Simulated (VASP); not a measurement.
## Os: relaxation of cell and atoms with PBE

The system is Os.

```
Os
1.0
     3.53036    0.00000    0.00000
    -1.76518    3.05738    0.00000
     0.00000    0.00000    4.00531
Os
3
Direct
  0.22540 0.00000 0.33333
  0.00000 0.22540 0.66667
  0.77460 0.77460 0.00000
```

* Program: VASP 6.6.1
* Task: relaxation of cell and atoms
* Functional: PBE
* Potentials or basis: VASP PAW PBE potentials, release 64 (Os)
* Cutoff: 600 eV
* k mesh: 6 × 6 × 4
* Occupations: gaussian, width 0.1 eV
* Spin: no spin polarisation
* Dipole correction: no
* Further INCAR settings: ALGO = Normal; EDIFF = 1e-06; IBRION = 2; EDIFFG = -0.04; NSW = 90; ISIF = 3

```
Relaxed volume                        : 14.33 Å³/atom
Relaxed cell                          : a = 2.738 Å, b = 2.738 Å, c = 6.623 Å, α = 90.00°, β = 90.00°, γ = 120.00°
Space group after relaxing (to 0.1 Å) : Fm-3m (No. 225)
Pressure after relaxing               : 0.0 GPa
Largest force after relaxing          : 0.017 eV/Å
```

Forces on the atoms (eV/Å):
```
Os   0.017  0.000  0.000
Os  -0.009  0.015  0.000
Os  -0.009 -0.015  0.000
```

Stress tensor (GPa, compression positive):
```
-0.10  0.00  0.00
 0.00 -0.10  0.00
 0.00  0.00  0.13
```

Final structure:
```cif
data_structure
_symmetry_space_group_name_H-M 'P 1'
_symmetry_Int_Tables_number 1
_cell_length_a 2.7377
_cell_length_b 2.7377
_cell_length_c 6.6233
_cell_angle_alpha 90.000
_cell_angle_beta 90.000
_cell_angle_gamma 120.000
_cell_volume 42.99
loop_
_atom_site_label
_atom_site_type_symbol
_atom_site_fract_x
_atom_site_fract_y
_atom_site_fract_z
_atom_site_occupancy
Os1 Os 0.33268 0.00000 0.33333 1
Os2 Os 0.00000 0.33268 0.66667 1
Os3 Os 0.66732 0.66732 0.00000 1
```

Levels at points of the mesh, in eV from the Fermi level:
| k point | band 8 | band 9 | band 10 | band 11 | band 12 | band 13 | band 14 | band 15 | band 16 |
| --- | --- | --- | --- | --- | --- | --- | --- | --- | --- |
| (0.00, 0.00, 0.00) | -2.91 | -2.91 | -2.91 | -2.83 | -2.83 | -0.14 | -0.14 | 0.89 | 0.90 |
| (0.50, 0.00, 0.00) | -2.65 | -2.29 | -2.28 | 2.12 | 2.14 | 2.16 | 2.17 | 2.85 | 2.85 |
| (0.00, 0.00, 0.50) | -2.71 | -2.70 | -2.70 | -2.70 | -0.39 | -0.38 | -0.38 | -0.37 | -0.24 |
| (0.50, 0.00, 0.50) | -1.62 | -1.62 | -0.44 | 0.38 | 0.39 | 2.07 | 2.26 | 2.39 | 2.40 |

Run time: 13 min on 1 thread of Intel Xeon 8259CL, with other jobs on the host, peak memory 0.19 GiB.

Caveat: the k points lie up to 0.44 Å⁻¹ apart in the final cell; the highest band isn't always empty, so the run may have too few bands; a cell axis changed by over 15 % at a fixed basis, so the end point is rough; spin-orbit coupling is left out, which moves the levels of the heavy elements.

A second look at the settings:

There is a warning in the output of the VASP run above:

```
Your highest band is occupied at some k-points! Unless you are
performing a calculation for an insulator or semiconductor, without
unoccupied bands, you have included TOO FEW BANDS!! Please increase
the parameter NBANDS in file INCAR to ensure that the highest band
is unoccupied at all k-points. It is always recommended to include
a few unoccupied bands to accelerate the convergence of
molecular-dynamics runs (even for insulators or semiconductors),
since the presence of unoccupied bands improves wavefunction
prediction and helps to suppress 'band-crossings'.
```

With 16 bands the highest one wasn't always empty. A run without an empty band can't tell whether further states should be occupied, and if they should, its results are off.

So the calculation was run again with this line in the INCAR, all else as before:

```
NBANDS = 23
```

The warning no longer appears.

|  | first run | second run |
| --- | --- | --- |
| relaxed volume per atom (Å³) | 14.33 | 14.33 |
| relaxed length of the first cell vector (Å) | 2.738 | 2.738 |
| relaxed length of the third cell vector (Å) | 6.623 | 6.623 |

Here the values hardly move, which could only be known by checking.

Both runs used VASP 6.6.1, the later one in a build with local bug fixes. The second took 5.0 min on one core of an Intel Xeon 6975P-C, on a shared host.

The run was launched with:

```sh
cat potpaw_PBE.64/Os/POTCAR > POTCAR
mpirun -np 1 vasp_std > vasp.out
```
